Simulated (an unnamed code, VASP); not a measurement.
# CsPbCl3: VASP beside the unnamed code, part 2 of 2

Aim: how closely do two programs agree when they are given the same cell, functional and k mesh? The cell is taken from a series of runs on this material, whose earlier steps may have relaxed, scaled, displaced or heated it; both programs get it as it stands.

VASP 6.6.1 and the unnamed code.

So far: The starting structure; VASP: dielectric response, LDA.

## 3. The unnamed code: dielectric response, LDA

Level of this step: the unnamed code beside VASP: Kohn-Sham DFT, plane waves, LDA (unnamed code).

The unnamed code runs on its default PAW (the set named soft_2) files.

The same cell, functional (in two slightly different forms) and mesh now go to the unnamed code, which takes its cutoff from its data sets.

File input.yaml:

```yaml
crystal:
  lattice:
    - [4.0031551156, 2.3112226836, 3.2955554574]
    - [-4.0031551156, 2.3112226836, 3.2955554574]
    - [0.0, -4.6224453672, 3.2955554574]
  atoms:
    - { symbol: Cs, position: [0.5, 0.5, 0.5] }
    - { symbol: Pb, position: [0.0, 0.0, 0.0] }
    - { symbol: Cl, position: [0.5, 0.0186003, 0.9813997] }
    - { symbol: Cl, position: [0.0186003, 0.9813997, 0.5] }
    - { symbol: Cl, position: [0.9813997, 0.5, 0.0186003] }
kpoints:
  mp_grid: { grid: [4, 4, 4] }
hamiltonian:
  xc: lda
scf:
  occupations: { method: fixed }
dielectric: {}
```

Run with:

```bash
dft run input.yaml --threads 4 --pin off --max-ram 5529MiB --backend cpu --events-out ev --progress --plain --runs-dir out
```

Numbers of over 12 decimals in the logs are rounded to 6 here.

The program printed:

```text
Engine: dft, aarch64-unknown-linux-gnu
Pseudopotentials: kind: paw
Pseudopotential: Cs, paw, valence charge 9, recommended cutoff 420 eV (normal), Cs.paw
Pseudopotential: Pb, paw, valence charge 14, recommended cutoff 420 eV (normal), Pb.paw
Pseudopotential: Cl, paw, valence charge 7, recommended cutoff 420 eV (normal), Cl.paw
Functional definition: SPW92
  exchange = slater_x
  correlation = pw_c
Crystal: 5 atoms, lattice volume = 182.946 Å³
Basis set: ecut = 420 eV, 3623 PW (Γ), exchange–correlation on 80×80×80 points (8 copies of the dense FFT grid, shifted against one another)
Bands: 27, of which v1, the nominal top of the filled ones, is band 22 counted from 1 (21 counted from 0)
Symmetry: 6 space group operations
k-points: 36 of 64 (irreducible under 1 space group operation, time reversal used)
Non-local potential: Cs, projectors of the file, l = 0: 3, l = 1: 2, l = 2: 2, l = 3: 2
Non-local potential: Pb, projectors of the file, l = 0: 2, l = 1: 2, l = 2: 2, l = 3: 2
Non-local potential: Cl, projectors of the file, l = 0: 2, l = 1: 2, l = 2: 2
PAW form: soft (Blöchl's): semilocal exchange-correlation on the pseudo side does not see the compensation charge
PAW frozen core: Cs, regenerated for the run's functional, and the local potential with it (the file was generated under x = pbe(κ = 0.804, μ = 0.219515), c = pbe(β = 0.066725))
PAW frozen core: Pb, regenerated for the run's functional, and the local potential with it (the file was generated under x = pbe(κ = 0.804, μ = 0.219515), c = pbe(β = 0.066725))
PAW frozen core: Cl, regenerated for the run's functional, and the local potential with it (the file was generated under x = pbe(κ = 0.804, μ = 0.219515), c = pbe(β = 0.066725))
PAW one-centre angular grid: Cs, 194 points (default); XC on 64 Gauss nodes
PAW one-centre angular grid: Pb, 590 points (default); XC on 64 Gauss nodes
PAW one-centre angular grid: Cl, 110 points (default); XC on 64 Gauss nodes
Initial density: superposition of atomic densities (neutral atoms: chi_scale 0, normalization atom), corrected by the library's trained network
Initial wavefunctions: pseudopotential atomic-orbital guess
Functional: x = slater, c = lda
SCF iter   1: F=—  HF=-20246.669585 eV  |F-HF|=—  |Δ(HF+E_count)|=         —  Δρ=5.18e-3  dr2=5.99e-2  ethr=1.77e-3  ⟨swp⟩=5.1  Hψ=4107  notcnv=0  defer=94
preconditioner: auto → Resta (q_TF=auto, 2.152 Å⁻¹)  ε∞=2.9  [insulator: Δε(μ)=1.873 eV  Ē_g=12.795 eV  n_scr=26 (ndim 8)  ℏωp=17.8 eV  f_vac=0.076  ε∞_Penn≈2.9]
SCF iter   2: F=—  HF=-20246.651504 eV  |F-HF|=—  |Δ(HF+E_count)|=   1.81e-2  Δρ=2.43e-3  dr2=8.45e-3  ethr=1.36e-4  ⟨swp⟩=3.0  Hψ=2013  notcnv=0  defer=102
SCF iter   3: F=—  HF=-20246.649070 eV  |F-HF|=—  |Δ(HF+E_count)|=   2.43e-3  Δρ=6.03e-4  dr2=6.97e-4  ethr=1.92e-5  ⟨swp⟩=2.9  Hψ=1748  notcnv=0  defer=107
SCF iter   4: F=—  HF=-20246.648955 eV  |F-HF|=—  |Δ(HF+E_count)|=   1.14e-4  Δρ=1.08e-4  dr2=3.11e-5  ethr=1.58e-6  ⟨swp⟩=2.2  Hψ=1396  notcnv=0  defer=105
SCF iter   5: F=—  HF=-20246.648966 eV  |F-HF|=—  |Δ(HF+E_count)|=   1.08e-5  Δρ=2.97e-5  dr2=2.54e-6  ethr=7.08e-8  ⟨swp⟩=2.2  Hψ=1546  notcnv=0  defer=71
SCF iter   6: F=—  HF=-20246.648961 eV  |F-HF|=—  |Δ(HF+E_count)|=   4.79e-6  Δρ=4.06e-6  dr2=6.26e-8  ethr=5.78e-9  ⟨swp⟩=2.2  Hψ=1438  notcnv=0  defer=48
SCF iter   7: F=—  HF=-20246.648961 eV  |F-HF|=—  |Δ(HF+E_count)|=   1.60e-8  Δρ=9.26e-7  dr2=3.05e-9  ethr=1.42e-10  ⟨swp⟩=2.2  Hψ=1552  notcnv=0  defer=48
SCF iter   8: F=-20246.648961 eV  HF=-20246.648961 eV  |F-HF|=2.91e-11  |Δ(HF+E_count)|=   1.04e-9  Δρ=1.60e-7  dr2=5.05e-11  ethr=1.00e-12  ⟨swp⟩=9.8  Hψ=5078  notcnv=0
SCF 1 converged in 8 iterations: F = -20246.648961 eV  dr2 = 5.05e-11
  greatest PAW one-centre occupation: 0.983 electrons in one spin orbital (limit 2), on the Pb atom at site 1 (counted from 0), in its partial waves of l = 2
NSCF: frozen V_eff on 6 k-points
DFPT response loops at Γ: preconditioner auto → Resta (q_TF=auto, 2.152 Å⁻¹)  ε∞=5.5 (no band partly filled); β = 1.00, the filter's whole step (`scf.mixing.beta` (0.50) is not read by the response loops at its default; to damp them type it under 1.00, their step now; it binds the ground state too); Broyden in place of MSR1
── the response to a field inside a basis, on 10×10×10 k-points: an SCF that follows is theirs, and a resumed run solves both again ──
Bands: 23, of which v1, the nominal top of the filled ones, is band 22 counted from 1 (21 counted from 0)
k-points: 110 of 1000 (time reversal used)
Initial density: handed on by an earlier stage of this run
Initial wavefunctions: pseudopotential atomic-orbital guess (no wavefunctions were taken with the density)
Eigensolver: Dense (110 Hₖ)
SCF iter   1: F=—  HF=-20246.661620 eV  |F-HF|=—  |Δ(HF+E_count)|=         —  Δρ=3.47e-4  dr2=2.22e-4  ethr=1.00e-1
preconditioner: auto → Resta (q_TF=auto, 2.152 Å⁻¹)  ε∞=3.4  [insulator: Δε(μ)=2.115 eV  Ē_g=11.532 eV  n_scr=26 (ndim 8)  ℏωp=17.8 eV  f_vac=0.062  ε∞_Penn≈3.4]
SCF iter   2: F=—  HF=-20246.661561 eV  |F-HF|=—  |Δ(HF+E_count)|=   5.96e-5  Δρ=1.53e-4  dr2=3.22e-5  ethr=5.05e-7
SCF iter   3: F=—  HF=-20246.661551 eV  |F-HF|=—  |Δ(HF+E_count)|=   9.60e-6  Δρ=3.47e-5  dr2=2.73e-6  ethr=7.31e-8
SCF iter   4: F=—  HF=-20246.661550 eV  |F-HF|=—  |Δ(HF+E_count)|=   9.11e-7  Δρ=5.92e-6  dr2=1.35e-7  ethr=6.20e-9
SCF iter   5: F=-20246.661550 eV  HF=-20246.661550 eV  |F-HF|=4.25e-9  |Δ(HF+E_count)|=   3.81e-8  Δρ=1.34e-6  dr2=8.88e-9  ethr=3.07e-10
SCF 1 converged in 5 iterations: F = -20246.661550 eV  dr2 = 8.88e-9
DFPT response loops at Γ: preconditioner auto → Resta (q_TF=auto, 2.152 Å⁻¹)  ε∞=5.3 (no band partly filled); β = 1.00, the filter's whole step (`scf.mixing.beta` (0.50) is not read by the response loops at its default; to damp them type it under 1.00, their step now; it binds the ground state too); Broyden in place of MSR1
WARN: field response: inside a basis, on 10×10×10 points, no mesh in reach settles it: take ε∞, Z* and everything formed from them with what they may err, as stated (eps_inf_uncertainty, zstar_uncertainty_e), and compare with field_mesh: kpoints on a denser kpoints.mp_grid
SCF converged after 8 iterations
Free energy (F): -20246.648961 eV
Harris-Foulkes:  -20246.648961 eV  (|F-HF|=2.91e-11)
Internal energy: -20246.648961 eV  (E = F + TS)
E sigma→0 (E₀):  -20246.648961 eV
Fermi energy:    3.156874 eV
--- Per-component energies (eV) ---
  E_band       = -260.112540
  E_kinetic    = 909.942043
  E_local      = -2717.468342  (includes V_loc(G=0)·N_el)
  E_nonlocal   = 477.324744
  E_hartree    = 1020.933633
  E_xc         = -708.941573
  E_vxc        = -623.295122  (∫ρ·V_xc dr)
  E_paw        = -16877.694110  (= ΣΔE_a)
  E_vpaw       = -348.483567  (= ΣTr[D̂ρ^β])
  E_aug_tail   = 0.000347  (compensation charges beyond the density's cutoff)
  E_ewald      = -2351.510021
  E_core_change = 0.764318  (= ΣΔE_core)
  E_smearing   = -0.000000  (= −TS)
  E_closure    = 0.000000  (closes the sum)
  Σ components = -20246.648961   (vs F -20246.648961, Δ=0.00e0)
--- Band table (eV; the first three rows and the last of 36) ---
  k-point 0: bands = [... 18 lower, 0.9418, 1.0159, 1.0159, 1.0320, 6.4052, 7.5305, 7.5305, 8.4454, ... 1 higher]
  k-point 1: bands = [... 18 lower, 0.9195, 0.9717, 0.9815, 1.0994, 6.8875, 7.6705, 7.8973, 7.9953, ... 1 higher]
  k-point 2: bands = [... 18 lower, 0.8976, 0.9229, 0.9417, 1.6890, 6.1217, 7.8097, 8.2458, 8.4130, ... 1 higher]
  k-point 35: bands = [... 18 lower, 1.3013, 1.3463, 1.3463, 3.1569, 5.1208, 5.1208, 5.1225, 8.2376, ... 1 higher]
--- Dielectric response (ions clamped): 3 representative field directions + reference, inside a basis on a mesh of 1000 k-points (Σ response iterations 12) ---
  ε∞ (high-frequency dielectric tensor):
        3.959756     0.000000    -0.000000
        0.000000     3.959756    -0.000000
       -0.000000     0.000000     3.996606
  Born effective charges Z* (e; rows j = field, columns β = displacement):
    site 0:
         1.31685    0.00000   -0.00000
         0.00000    1.31685   -0.00000
        -0.00000   -0.00000    1.30454
    site 1:
         3.89464    0.00000    0.00000
         0.00000    3.89464    0.00000
         0.00000    0.00000    3.97302
    site 2:
        -2.23318   -0.85912   -1.23606
        -0.85912   -1.24115   -0.71364
        -1.24392   -0.71818   -1.75919
    site 3:
        -0.74513   -0.00000    0.00000
        -0.00000   -2.72919    1.42728
         0.00000    1.43636   -1.75919
    site 4:
        -2.23318    0.85912    1.23606
         0.85912   -1.24115   -0.71364
         1.24392   -0.71818   -1.75919
  Z* charge neutrality: 2.977e-3 e pre-enforcement
  solved inside a basis spanned on kpoints, on 10×10×10 k-points, which do not settle them: ε∞ is read to err by 2.9e-2, Z* by 4.0e-2 e (field_mesh: kpoints solves on kpoints); Z* is corrected for what the basis lacks
```

Run time: 1.9 min. Hardware: 4 threads of Arm Neoverse N1, shared host; peak memory 1.4 GiB.

## 4. Side by side

Known differences besides the potentials themselves: the two LDA forms differ slightly; fixed occupations in the unnamed code, narrow Gaussian smearing in VASP; VASP's response is taken on the typed mesh, the unnamed code refines its own for the field response alone; the cutoff is 420 eV in the unnamed code and 400 eV in VASP; VASP's log shows a relativistic correction to its local exchange, the unnamed code's none. Total energies have different zeros and are not compared.

Compared:

| quantity | unnamed code | VASP | difference |
| --- | --- | --- | --- |
| ε∞ xx | 3.96 | 4.57 | -13.43 % |
| ε∞ yy | 3.96 | 4.57 | -13.43 % |
| ε∞ zz | 4.00 | 4.62 | -13.48 % |

## 5. Outcome

* difference in ε∞ zz (dielectric response, LDA): -13 %

**Reading.** The difference in ε∞ zz is -13 % (dielectric response, LDA), beyond the 5 % picked in this series as the mark of a large difference. What causes the difference of the dielectric response, LDA pair stays open here. Such differences can come from data sets, numerical settings and the points named under the comparisons, not from the functional's error against experiment.

## Rerun: too coarse a k mesh for the dielectric tensor

The run discussed here is shown in an earlier part, not in this one.

The dielectric tensor of VASP's dielectric run of CsPbCl3 at LDA comes from a 4×4×4 mesh. It converges far more slowly with the k mesh than the energy does, because the transitions with the least energy weigh most and often lie in a small part of the zone. VASP doesn't warn of that, so only denser meshes can show it.

The rerun has a denser mesh.

KPOINTS:

```
Automatic mesh
0
Gamma
12 12 12
0 0 0
```

Before and after:

| run | k mesh | ε∞ xx | ε∞ zz |
| --- | --- | --- | --- |
| first run | 4×4×4 | 4.574 | 4.619 |
| the same again | 4×4×4 | 4.574 | 4.619 |
| test | 6×6×6 | 4.108 | 4.147 |
| test | 8×8×8 | 4.006 | 4.044 |
| rerun | 12×12×12 | 3.979 | 4.016 |

The last step of the series changes these results by at most 0.028 in ε∞, which is about how well the rerun is converged in this setting. The first run was on 2 MPI ranks of Intel Xeon Platinum 8488C (Sapphire Rapids), shared host. The new runs used another build of VASP 6.6.1, on 8 MPI ranks of AMD EPYC (Zen 3) in a virtual machine, shared host.

ε∞ xx goes from 4.574 to 3.979 (-13.0 %) and ε∞ zz goes from 4.619 to 4.016 (-13.0 %). These values supersede the first ones. Other numbers and conclusions above still rest on the first settings, and may be off too.

Beside the unnamed code, whose run is unchanged and keeps its own mesh (differences are the unnamed code less VASP):

| quantity | unnamed code | VASP, first | VASP, rerun | difference, first | difference, rerun |
| --- | --- | --- | --- | --- | --- |
| ε∞ xx | 3.960 | 4.574 | 3.979 | -0.614 | -0.019 |
| ε∞ zz | 3.997 | 4.619 | 4.016 | -0.622 | -0.020 |

The rerun lies closer to the unnamed code in every row, so VASP's set-up was at least part of the first difference there.

[Lines on the potential files, build, host, timing and source positions are cut from VASP's logs without a mark.]

[Logs are printed without paths, hosts, clocks, repeated set-up lines and the standing remarks that a program may print on its own settings, such as how far it seeks lower states.]

[Hosts, paths, dates, database ids (printed as entryN), source tags and the programs' standing remarks are cut or masked in the printed files.]
